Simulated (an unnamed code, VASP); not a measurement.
# Cross-check of PtSe2 between VASP and the unnamed code, part 2 of 3

Aim: how closely do two programs agree when they are given the same cell, functional and k mesh? The cell is taken from a series of runs on this material, whose earlier steps may have relaxed, scaled, displaced or heated it; both programs get it as it stands.

VASP 6.6.1 and the unnamed code.

So far: The starting structure; the unnamed code: zone-centre phonons, PBE, pair 1.

## Step 3: VASP: zone-centre phonons, PBE, pair 1

Level of this step: PBE; plane waves and PAW (Pt, Se) (VASP).

The same cell, functional and mesh now go to VASP, with its own data sets.

Lines of VASP's logs that name or quote its potential files are left out.

INCAR

```
SYSTEM = PtSe2
PREC = Accurate
ENCUT = 500
EDIFF = 1E-08
NELM = 120
ISMEAR = 0
SIGMA = 0.01
LREAL = .FALSE.
ALGO = Normal
GGA = PE
NBANDS = 17
LASPH = .TRUE.
LORBIT = 11
LWAVE = .FALSE.
LCHARG = .FALSE.
ISIF = 2
LDIPOL = .TRUE.
IDIPOL = 3
DIPOL = 0.5 0.5 0.334
LVHAR = .TRUE.
IBRION = 8
GGA_COMPAT = .FALSE.
EFERMI = MIDGAP
NELMDL = -8
KPAR = 2
```

POSCAR

```
PtSe2
1.0
    3.6357108129      0.0000000000      0.0000000000
   -1.8178554064      3.2459978606      0.0000000000
    0.0000000000      0.0000000000     29.9272000000
Pt Se
1 2
Direct
    0.0000000000      0.0000000000      0.3341441899
    0.3299373020      0.6598746040      0.3789153276
    0.6700626980      0.3401253960      0.2893730522
```

KPOINTS

```
Automatic mesh
0
Gamma
9 9 1
0 0 0
```

Potentials, in the order of the species: Pt and Se (PBE family, release 64).

Started as:

```sh
mpirun -np 2 vasp_std
```

Numbers of over 12 decimals in the logs are rounded to 6 here.

The program printed:

```text
[banner, memory and clock lines left out]
running    2 mpi-ranks, on    1 nodes
 distrk:  each k-point on    1 cores,    2 groups
 distr:  one band on    1 cores,    1 groups

 POSCAR found type information on POSCAR PtSe
 POSCAR found :  2 types and       3 ions
 LDA part: xc-table for (Slater+PW92), standard interpolation
 POSCAR, INCAR and KPOINTS ok, starting setup
 FFT: planning ... GRIDC
 FFT: planning ... GRID_SOFT
 FFT: planning ... GRID
 WAVECAR not read
 entering main loop
       N       E                     dE             d eps       ncg     rms          rms(c)
DAV:   1     0.171208950814E+03    0.17121E+03   -0.66617E+03   850   0.874E+02
DAV:   2     0.480309189820E+01   -0.16641E+03   -0.15615E+03  1387   0.156E+02
DAV:   3    -0.148009080766E+02   -0.19604E+02   -0.19327E+02  1089   0.683E+01
DAV:   4    -0.151152692471E+02   -0.31436E+00   -0.31382E+00  1112   0.103E+01
DAV:   5    -0.151208932602E+02   -0.56240E-02   -0.56225E-02  1183   0.129E+00
DAV:   6    -0.151210637206E+02   -0.17046E-03   -0.17045E-03  1180   0.205E-01
DAV:   7    -0.151210712312E+02   -0.75106E-05   -0.75105E-05  1294   0.344E-02
DAV:   8    -0.151210713011E+02   -0.69920E-07   -0.69800E-07  1198   0.305E-03    0.123E+01
DAV:   9    -0.144780168271E+02    0.64305E+00   -0.47540E+00   953   0.199E+01    0.686E+00
DAV:  10    -0.143306425818E+02    0.14737E+00   -0.14220E+00   950   0.116E+01    0.315E+00
DAV:  11    -0.142740894412E+02    0.56553E-01   -0.11681E-01  1075   0.348E+00    0.696E-01
DAV:  12    -0.142710421778E+02    0.30473E-02   -0.28708E-02  1189   0.137E+00    0.215E-01
DAV:  13    -0.142711555017E+02   -0.11332E-03   -0.13278E-03  1100   0.252E-01    0.210E-01
DAV:  14    -0.142713108664E+02   -0.15536E-03   -0.16149E-04  1098   0.113E-01    0.208E-01
[...]
DAV:  27    -0.142713742274E+02   -0.42078E-06   -0.29332E-08   976   0.812E-04    0.208E-04
DAV:  28    -0.142713744752E+02   -0.24776E-06   -0.78419E-09   930   0.468E-04    0.442E-04
DAV:  29    -0.142713746771E+02   -0.20189E-06   -0.20809E-09   878   0.246E-04    0.147E-04
DAV:  30    -0.142713747728E+02   -0.95789E-07   -0.83166E-10   865   0.186E-04    0.100E-04
DAV:  31    -0.142713748669E+02   -0.94045E-07   -0.26134E-10   857   0.109E-04    0.409E-05
DAV:  32    -0.142713748784E+02   -0.11551E-07    0.72508E-10   917   0.251E-05    0.272E-05
DAV:  33    -0.142713748885E+02   -0.10026E-07    0.67922E-10   749   0.279E-05    0.738E-06
DAV:  34    -0.142713748921E+02   -0.36760E-08    0.73937E-10   846   0.141E-05
   1 F= -.14271375E+02 E0= -.14271375E+02  d E =0.000000E+00
 Linear response reoptimize wavefunctions to high precision
DAV:   1    -0.142713748932E+02   -0.10878E-08    0.76246E-10   874   0.542E-06
DAV:   2    -0.142713748932E+02   -0.11823E-10    0.76809E-10   897   0.129E-06
 Linear response DOF=           6
 Linear response progress:
  Degree of freedom:   1/  6
       N       E                     dE             d eps       ncg     rms          rms(c)
RMM:   1    -0.252611703580E+00   -0.25261E+00   -0.24888E-01  1556   0.333E+00
RMM:   2    -0.246147379262E+00    0.64643E-02   -0.76748E-03  1318   0.519E-01    0.215E-01
RMM:   3    -0.245999768995E+00    0.14761E-03   -0.50653E-04  1292   0.134E-01    0.129E-01
[... 8 lines left out ...]
RMM:  12    -0.246606496975E+00   -0.15403E-06   -0.13878E-08  1514   0.277E-05    0.244E-06
RMM:  13    -0.246606518556E+00   -0.21581E-07   -0.24429E-08  1590   0.116E-05    0.306E-06
RMM:  14    -0.246606491977E+00    0.26579E-07   -0.12036E-08  1490   0.113E-05    0.275E-07
RMM:  15    -0.246606490108E+00    0.18692E-08   -0.49403E-09  1309   0.844E-06    0.174E-07
 first order change of Fermi-energy   0.93883E-03
 force on displaced ion       1 direction 1 : -16.091   0.000   0.000
 Linear response progress:
  Degree of freedom:   2/  6
       N       E                     dE             d eps       ncg     rms          rms(c)
RMM:   1    -0.252786901170E+00   -0.25279E+00   -0.24639E-01  1592   0.332E+00
RMM:   2    -0.246432430476E+00    0.63545E-02   -0.75672E-03  1313   0.518E-01    0.214E-01
RMM:   3    -0.246277080634E+00    0.15535E-03   -0.48721E-04  1311   0.132E-01    0.129E-01
RMM:   4    -0.246881725096E+00   -0.60464E-03   -0.77904E-04  1457   0.154E-01    0.251E-02
RMM:   5    -0.246870470753E+00    0.11254E-04   -0.44731E-05  1499   0.384E-02    0.144E-02
RMM:   6    -0.246858436130E+00    0.12035E-04   -0.23196E-05  1495   0.248E-02    0.486E-03
RMM:   7    -0.246865594871E+00   -0.71587E-05   -0.89822E-07  1479   0.606E-03    0.118E-03
RMM:   8    -0.246849521150E+00    0.16074E-04   -0.75281E-08  1498   0.151E-03    0.553E-04
[...]
RMM:   6    -0.275511024255E+00   -0.28697E-03   -0.39944E-05  1530   0.318E-02    0.150E-02
RMM:   7    -0.275560722432E+00   -0.49698E-04   -0.13540E-05  1526   0.169E-02    0.421E-03
RMM:   8    -0.275582819349E+00   -0.22097E-04   -0.37194E-06  1510   0.706E-03    0.215E-03
RMM:   9    -0.275624253832E+00   -0.41434E-04   -0.36292E-06  1521   0.580E-03    0.101E-03
RMM:  10    -0.275655423142E+00   -0.31169E-04   -0.13117E-06  1516   0.327E-03    0.513E-04
RMM:  11    -0.275665923772E+00   -0.10501E-04   -0.17305E-07  1564   0.163E-03    0.327E-04
RMM:  12    -0.275670007942E+00   -0.40842E-05    0.32667E-07  1579   0.140E-03    0.204E-04
RMM:  13    -0.275669294495E+00    0.71345E-06   -0.56038E-07  1628   0.990E-04    0.103E-04
RMM:  14    -0.275668404815E+00    0.88968E-06    0.82998E-07  1625   0.517E-04    0.581E-05
RMM:  15    -0.275666471938E+00    0.19329E-05    0.19095E-07  1633   0.346E-04    0.417E-05
RMM:  16    -0.275664616704E+00    0.18552E-05   -0.80909E-08  1613   0.182E-04    0.153E-05
RMM:  17    -0.275663712660E+00    0.90404E-06    0.10132E-07  1582   0.752E-05    0.941E-06
RMM:  18    -0.275663300954E+00    0.41171E-06    0.23993E-08  1585   0.520E-05    0.316E-06
RMM:  19    -0.275663270886E+00    0.30068E-07    0.34913E-08  1552   0.237E-05    0.152E-06
RMM:  20    -0.275663268237E+00    0.26495E-08   -0.24828E-09  1479   0.153E-05    0.959E-07
 first order change of Fermi-energy   0.19909E+00
 force on displaced ion       1 direction 3 :   0.000   0.131 -15.477
 Linear response progress:
  Degree of freedom:   4/  6
       N       E                     dE             d eps       ncg     rms          rms(c)
RMM:   1    -0.749910275093E-01   -0.74991E-01    0.60594E-02  3349   0.150E+00
RMM:   2    -0.745231358208E-01    0.46789E-03   -0.24054E-03  2199   0.238E-01    0.104E-01
RMM:   3    -0.745368591757E-01   -0.13723E-04   -0.96705E-05  2270   0.505E-02    0.603E-02
RMM:   4    -0.745957178829E-01   -0.58859E-04   -0.30113E-05  2389   0.356E-02    0.552E-03
RMM:   5    -0.745866287377E-01    0.90891E-05   -0.12276E-06  2489   0.570E-03    0.204E-03
RMM:   6    -0.745804978824E-01    0.61309E-05   -0.22994E-07  2491   0.231E-03    0.414E-04
RMM:   7    -0.745813470623E-01   -0.84918E-06   -0.20098E-08  2530   0.675E-04    0.160E-04
RMM:   8    -0.745816226239E-01   -0.27556E-06   -0.38891E-08  2527   0.268E-04    0.673E-05
RMM:   9    -0.745815780321E-01    0.44592E-07   -0.15776E-07  2544   0.848E-05    0.381E-05
RMM:  10    -0.745815309549E-01    0.47077E-07   -0.51444E-08  2491   0.717E-05    0.134E-05
RMM:  11    -0.745815355464E-01   -0.45915E-08   -0.40275E-08  2557   0.311E-05    0.491E-06
 first order change of Fermi-energy  -0.69514E-03
 force on displaced ion       2 direction 1 :  -8.361   0.001  -0.000
 Linear response progress:
  Degree of freedom:   5/  6
       N       E                     dE             d eps       ncg     rms          rms(c)
RMM:   1    -0.759038591612E-01   -0.75904E-01    0.60991E-02  2036   0.151E+00
RMM:   2    -0.752079608719E-01    0.69590E-03   -0.24167E-03  1340   0.244E-01    0.107E-01
RMM:   3    -0.752156488427E-01   -0.76880E-05   -0.10027E-04  1396   0.525E-02    0.615E-02
RMM:   4    -0.752795403540E-01   -0.63892E-04   -0.38680E-05  1511   0.373E-02    0.784E-03
RMM:   5    -0.752737999945E-01    0.57404E-05   -0.44580E-06  1536   0.862E-03    0.412E-03
RMM:   6    -0.752637250637E-01    0.10075E-04   -0.47813E-07  1520   0.406E-03    0.114E-03
RMM:   7    -0.752609110004E-01    0.28141E-05   -0.26095E-08  1547   0.131E-03    0.343E-04
RMM:   8    -0.752622279699E-01   -0.13170E-05   -0.14054E-08  1546   0.690E-04    0.873E-05
RMM:   9    -0.752619235795E-01    0.30439E-06    0.12919E-09  1551   0.162E-04    0.423E-05
RMM:  10    -0.752618729571E-01    0.50622E-07    0.23991E-09  1543   0.766E-05    0.171E-05
RMM:  11    -0.752618902178E-01   -0.17261E-07    0.21230E-09  1561   0.402E-05    0.549E-06
RMM:  12    -0.752618990565E-01   -0.88387E-08    0.94010E-10  1576   0.165E-05    0.303E-06
 first order change of Fermi-energy  -0.87934E+00
 force on displaced ion       2 direction 2 :  -0.000  -8.060   0.093
 Linear response progress:
  Degree of freedom:   6/  6
       N       E                     dE             d eps       ncg     rms          rms(c)
RMM:   1    -0.123813722495E+00   -0.12381E+00    0.13206E-02  2313   0.158E+00
RMM:   2    -0.112022350849E+00    0.11791E-01   -0.50205E-03  1489   0.419E-01    0.252E-01
RMM:   3    -0.110556873508E+00    0.14655E-02   -0.16238E-02  1557   0.456E-01    0.248E-01
RMM:   4    -0.107659961621E+00    0.28969E-02   -0.22448E-03  1486   0.194E-01    0.892E-02
RMM:   5    -0.107629890051E+00    0.30072E-04   -0.38734E-04  1522   0.823E-02    0.172E-02
RMM:   6    -0.107772919882E+00   -0.14303E-03   -0.11451E-05  1526   0.181E-02    0.933E-03
RMM:   7    -0.107851704815E+00   -0.78785E-04   -0.26627E-06  1536   0.838E-03    0.402E-03
RMM:   8    -0.107902210741E+00   -0.50506E-04   -0.14958E-06  1510   0.460E-03    0.213E-03
RMM:   9    -0.107946342965E+00   -0.44132E-04   -0.10998E-06  1540   0.376E-03    0.105E-03
RMM:  10    -0.107995987307E+00   -0.49644E-04   -0.15907E-06  1520   0.341E-03    0.629E-04
RMM:  11    -0.108018640167E+00   -0.22653E-04   -0.12655E-06  1558   0.234E-03    0.282E-04
RMM:  12    -0.108019906326E+00   -0.12662E-05   -0.29532E-07  1606   0.818E-04    0.149E-04
RMM:  13    -0.108022803710E+00   -0.28974E-05   -0.97723E-07  1598   0.895E-04    0.742E-05
RMM:  14    -0.108021326280E+00    0.14774E-05   -0.22386E-07  1626   0.379E-04    0.476E-05
[...]
RMM:  18    -0.108018200647E+00    0.42737E-06   -0.92880E-08  1592   0.524E-05    0.312E-06
RMM:  19    -0.108018144641E+00    0.56006E-07   -0.77291E-08  1540   0.276E-05    0.166E-06
RMM:  20    -0.108018166404E+00   -0.21763E-07   -0.32019E-08  1429   0.149E-05    0.134E-06
RMM:  21    -0.108018234641E+00   -0.68238E-07   -0.35567E-08  1427   0.159E-05    0.779E-07
RMM:  22    -0.108018288054E+00   -0.53412E-07   -0.14312E-08  1414   0.125E-05    0.524E-07
RMM:  23    -0.108018355878E+00   -0.67824E-07   -0.17674E-08  1441   0.127E-05    0.268E-07
RMM:  24    -0.108018377160E+00   -0.21282E-07   -0.10506E-08  1326   0.114E-05    0.101E-07
RMM:  25    -0.108018381145E+00   -0.39844E-08   -0.14620E-09  1298   0.112E-05    0.683E-08
 first order change of Fermi-energy   0.28182E+00
 force on displaced ion       2 direction 3 :   0.000   0.102 -10.074
 Linear response finished
```

From OUTCAR (step 3):

```text
ion  position               nearest neighbor table
   1  0.000  0.000  0.334-   2 2.51   3 2.51   2 2.51   3 2.51   2 2.53   3 2.53
   2  0.330  0.660  0.379-   1 2.51   1 2.51   1 2.53
   3  0.670  0.340  0.289-   1 2.51   1 2.51   1 2.53

  LATTYP: Found a base centered orthorhombic cell.
 ALAT       =     3.6357108129
 B/A-ratio  =     1.7856193892
 C/A-ratio  =     8.2314577644

 Subroutine GETGRP returns: Found  4 space group operations
 (whereof  2 operations were pure point group operations)

The static configuration has the point symmetry C_1h.
 The point group associated with its full space group is C_2h.

 Found     25 irreducible k-points:

   k-points           NKPTS =     25   k-points in BZ     NKDIM =     25   number of bands    NBANDS=     17

   dimension x,y,z NGX =    28 NGY =   28 NGZ =  224
   dimension x,y,z NGXF=    56 NGYF=   56 NGZF=  448

   ENCUT  =  500.0 eV  36.75 Ry    6.06 a.u.   6.63  6.78 54.56*2*pi/ulx,y,z

   NELECT =      22.0000    total number of electrons

 k-points in reciprocal lattice and weights: Automatic mesh
   0.00000000  0.00000000  0.00000000       0.012
   0.11111111 -0.00000000  0.00000000       0.049
   0.22222222 -0.00000000  0.00000000       0.049
   0.33333333  0.00000000  0.00000000       0.049
   0.44444444 -0.00000000  0.00000000       0.049
   0.00000000  0.11111111  0.00000000       0.025
   0.11111111  0.11111111  0.00000000       0.049
   0.22222222  0.11111111  0.00000000       0.049
   0.33333333  0.11111111  0.00000000       0.049
[...]
0.00000000  0.44444444  0.00000000       0.025
   0.11111111  0.44444444  0.00000000       0.025

 dipolmoment           0.000000      0.000000     -0.000000 electrons x Angstroem

 average (electrostatic) potential at core
       1 -77.8762       2 -61.8260       3 -61.8260

  Total        1.6058550      0.4435246     -0.0148129      0.0000000      0.0005445      0.0000000
  in kB        7.2847268      2.0119845     -0.0671965      0.0000000      0.0024701      0.0000000
  external PRESSURE =       3.0765049 kB  Pullay stress =       0.0000000 kB

  energy-cutoff  :      500.00
  volume of cell :      353.19
      direct lattice vectors                 reciprocal lattice vectors
     3.635710813  0.000000000  0.000000000     0.275049379  0.154035838  0.000000000
    -1.817855406  3.245997861  0.000000000     0.000000000  0.308071676  0.000000000
     0.000000000  0.000000000 29.927200000     0.000000000  0.000000000  0.033414419

 POSITION                                       TOTAL-FORCE (eV/Angst)
 -----------------------------------------------------------------------------------
      0.00000      0.00000     10.00000         0.000000      0.000000      0.000000
      0.00000      2.14195     11.33987         0.000000      0.000309     -0.000427
      1.81786      1.10405      8.66013        -0.000000     -0.000309      0.000427
 -----------------------------------------------------------------------------------
    total drift:                               -0.000000     -0.000002     -0.000033

 Eigenvectors and eigenvalues of the dynamical matrix
 ----------------------------------------------------

   1 f  =    6.760079 THz    42.474828 2PiTHz  225.491960 cm-1    27.957427 meV
             X         Y         Z           dx          dy          dz
      0.000000  0.000000 10.000000     0.000000    0.120542   -0.641421
      0.000000  2.141952 11.339875    -0.000000   -0.094729    0.527305
      1.817855  1.104046  8.660125    -0.000000   -0.094729    0.527305

   2 f  =    6.711623 THz    42.170368 2PiTHz  223.875629 cm-1    27.757028 meV
             X         Y         Z           dx          dy          dz
      0.000000  0.000000 10.000000    -0.668970   -0.000000   -0.000000
      0.000000  2.141952 11.339875     0.525585    0.000000    0.000000
      1.817855  1.104046  8.660125     0.525585    0.000000    0.000000

   3 f  =    6.555942 THz    41.192200 2PiTHz  218.682695 cm-1    27.113186 meV
             X         Y         Z           dx          dy          dz
      0.000000  0.000000 10.000000    -0.000000    0.657656    0.118325
      0.000000  2.141952 11.339875     0.000000   -0.517209   -0.096119
      1.817855  1.104046  8.660125     0.000000   -0.517209   -0.096119

   4 f  =    6.014787 THz    37.792023 2PiTHz  200.631707 cm-1    24.875150 meV
             X         Y         Z           dx          dy          dz
      0.000000  0.000000 10.000000     0.000000    0.000000   -0.000000
      0.000000  2.141952 11.339875    -0.000000   -0.021685    0.706774
      1.817855  1.104046  8.660125     0.000000    0.021685   -0.706774

   5 f  =    5.183816 THz    32.570880 2PiTHz  172.913506 cm-1    21.438533 meV
             X         Y         Z           dx          dy          dz
      0.000000  0.000000 10.000000     0.000000   -0.000000   -0.000000
      0.000000  2.141952 11.339875     0.707107    0.000000    0.000000
      1.817855  1.104046  8.660125    -0.707107   -0.000000   -0.000000

   6 f  =    5.105998 THz    32.081933 2PiTHz  170.317769 cm-1    21.116703 meV
             X         Y         Z           dx          dy          dz
      0.000000  0.000000 10.000000    -0.000000   -0.000000   -0.000000
      0.000000  2.141952 11.339875    -0.000000    0.706774    0.021685
      1.817855  1.104046  8.660125     0.000000   -0.706774   -0.021685

   7 f/i=    0.001047 THz     0.006582 2PiTHz    0.034941 cm-1     0.004332 meV
             X         Y         Z           dx          dy          dz
      0.000000  0.000000 10.000000     0.743290    0.000000   -0.000000
      0.000000  2.141952 11.339875     0.473033    0.000000   -0.000000
      1.817855  1.104046  8.660125     0.473033    0.000000   -0.000000

   8 f/i=    0.002148 THz     0.013498 2PiTHz    0.071659 cm-1     0.008885 meV
             X         Y         Z           dx          dy          dz
      0.000000  0.000000 10.000000     0.000000   -0.743611    0.001571
      0.000000  2.141952 11.339875     0.000000   -0.472778    0.001017
      1.817855  1.104046  8.660125     0.000000   -0.472778    0.001017

   9 f/i=    0.149682 THz     0.940481 2PiTHz    4.992858 cm-1     0.619035 meV
             X         Y         Z           dx          dy          dz
      0.000000  0.000000 10.000000     0.000000   -0.000883   -0.758007
      0.000000  2.141952 11.339875     0.000000   -0.001558   -0.461205
      1.817855  1.104046  8.660125     0.000000   -0.001558   -0.461205

 ELASTIC MODULI CONTR FROM IONIC RELAXATION (kBar)
 Direction    XX          YY          ZZ          XY          YZ          ZX
 --------------------------------------------------------------------------------
 XX        -171.6475    -87.0934   -159.2100     -0.0000     79.9983      0.0000
 YY         -87.0934   -153.5977   -155.8644     -0.0000    -65.6140     -0.0000
 ZZ        -159.2100   -155.8644   -199.1995     -0.0000      1.3173      0.0000
 XY          -0.0000     -0.0000     -0.0000    -43.6416     -0.0000     76.3030
 YZ          79.9983    -65.6140      1.3173     -0.0000   -140.3808     -0.0000
 ZX           0.0000     -0.0000      0.0000     76.3030     -0.0000   -133.4083
 --------------------------------------------------------------------------------

 vacuum level on the upper side and lower side of the slab         1.909         1.909
```

The gap is read on the k-mesh alone, so it is an upper bound where the band edges lie off the mesh. Energies printed during the response cycles are not total energies of the cell.

## Step 4: Differences

Known differences besides the potentials themselves: fixed occupations in the unnamed code, narrow Gaussian smearing in VASP; the unnamed code cuts the interaction across the vacuum, VASP repeats the sheet with a dipole correction (LDIPOL); the data sets hold 50 valence electrons in the unnamed code (on its PAW soft_1 files) and 22 in VASP; the cutoff is 420 eV in the unnamed code and 500 eV in VASP. Total energies have different zeros and are not compared.

Compared:

```
             quantity  unnamed  VASP  difference
optical mode 1 (cm⁻¹)   170.2  170.3     -0.08 %
optical mode 2 (cm⁻¹)   172.8  172.9     -0.06 %
optical mode 3 (cm⁻¹)   200.0  200.6     -0.32 %
optical mode 4 (cm⁻¹)   218.1  218.7     -0.25 %
optical mode 5 (cm⁻¹)   223.4  223.9     -0.22 %
optical mode 6 (cm⁻¹)   223.9  225.5     -0.71 %
```

Modes are paired by rising frequency, not by their patterns, so a pair may set unlike modes beside each other; they are those without the splitting of longitudinal modes. Where the cell holds vacuum, a pressure given here is an average over it and none of the material.

## Rerun: the dipole correction in a response run

The input of VASP's phonon run in step 3 combines linear response (IBRION = 8) with the dipole correction (LDIPOL). VASP doesn't warn of that, but in this version the combination can spoil the modes that move atoms along the normal.

The rerun leaves the dipole correction out. Changes to INCAR:

```diff
-LDIPOL = .TRUE.
-IDIPOL = 3
-DIPOL = 0.5 0.5 0.334
-LVHAR = .TRUE.
-KPAR = 2
+KPAR = 4
```

KPAR shares the k points among the ranks. Before and after:

| run | LDIPOL |
| --- | --- |
| first run | on |
| rerun | off |
| finite displacements | on |

The modes in cm⁻¹, with imaginary ones negative and each column sorted, so that a row need not be the same vibration throughout:

| no. | first run | rerun | finite displacements | unnamed code, unchanged |
| --- | --- | --- | --- | --- |
| 1 | -5.0 | -0.1 | 0.0 | 0.0 |
| 2 | -0.1 | 0.0 | 0.0 | 0.0 |
| 3 | 0.0 | 0.0 | 0.0 | 0.0 |
| 4 | 170.3 | 170.3 | 170.3 | 170.2 |
| 5 | 172.9 | 172.9 | 172.9 | 172.8 |
| 6 | 200.6 | 200.4 | 200.3 | 200.0 |
| 7 | 218.7 | 218.7 | 218.6 | 218.1 |
| 8 | 223.9 | 223.9 | 223.9 | 223.4 |
| 9 | 225.5 | 224.5 | 224.4 | 223.9 |

Finite displacements (IBRION = 6) are an independent check, and do work with the dipole correction. Row by row, the rerun and that check differ by at most 0.1 cm⁻¹. The first run was on 2 MPI ranks of Intel Xeon 6975P-C (Granite Rapids), shared host. The new runs used another build of VASP 6.6.1, on 4 MPI ranks of AMD EPYC (Zen 4) in a virtual machine, shared host.

Row by row, the first run and the rerun differ by at most 5.0 cm⁻¹. Row by row, the rerun and the unnamed code differ by at most 0.6 cm⁻¹. The other numbers above are still those of the first settings.

(Part 2 of 3 ends here.)

[Lines on the potential files, build, host, timing and source positions are cut from VASP's logs without a mark.]

[Logs are printed without paths, hosts, clocks, repeated set-up lines and the standing remarks that a program may print on its own settings, such as how far it seeks lower states.]

[Hosts, paths, dates, database ids (printed as entryN), source tags and the programs' standing remarks are cut or masked in the printed files.]

[VASP runs that did not converge can be left out without a line of their own.]
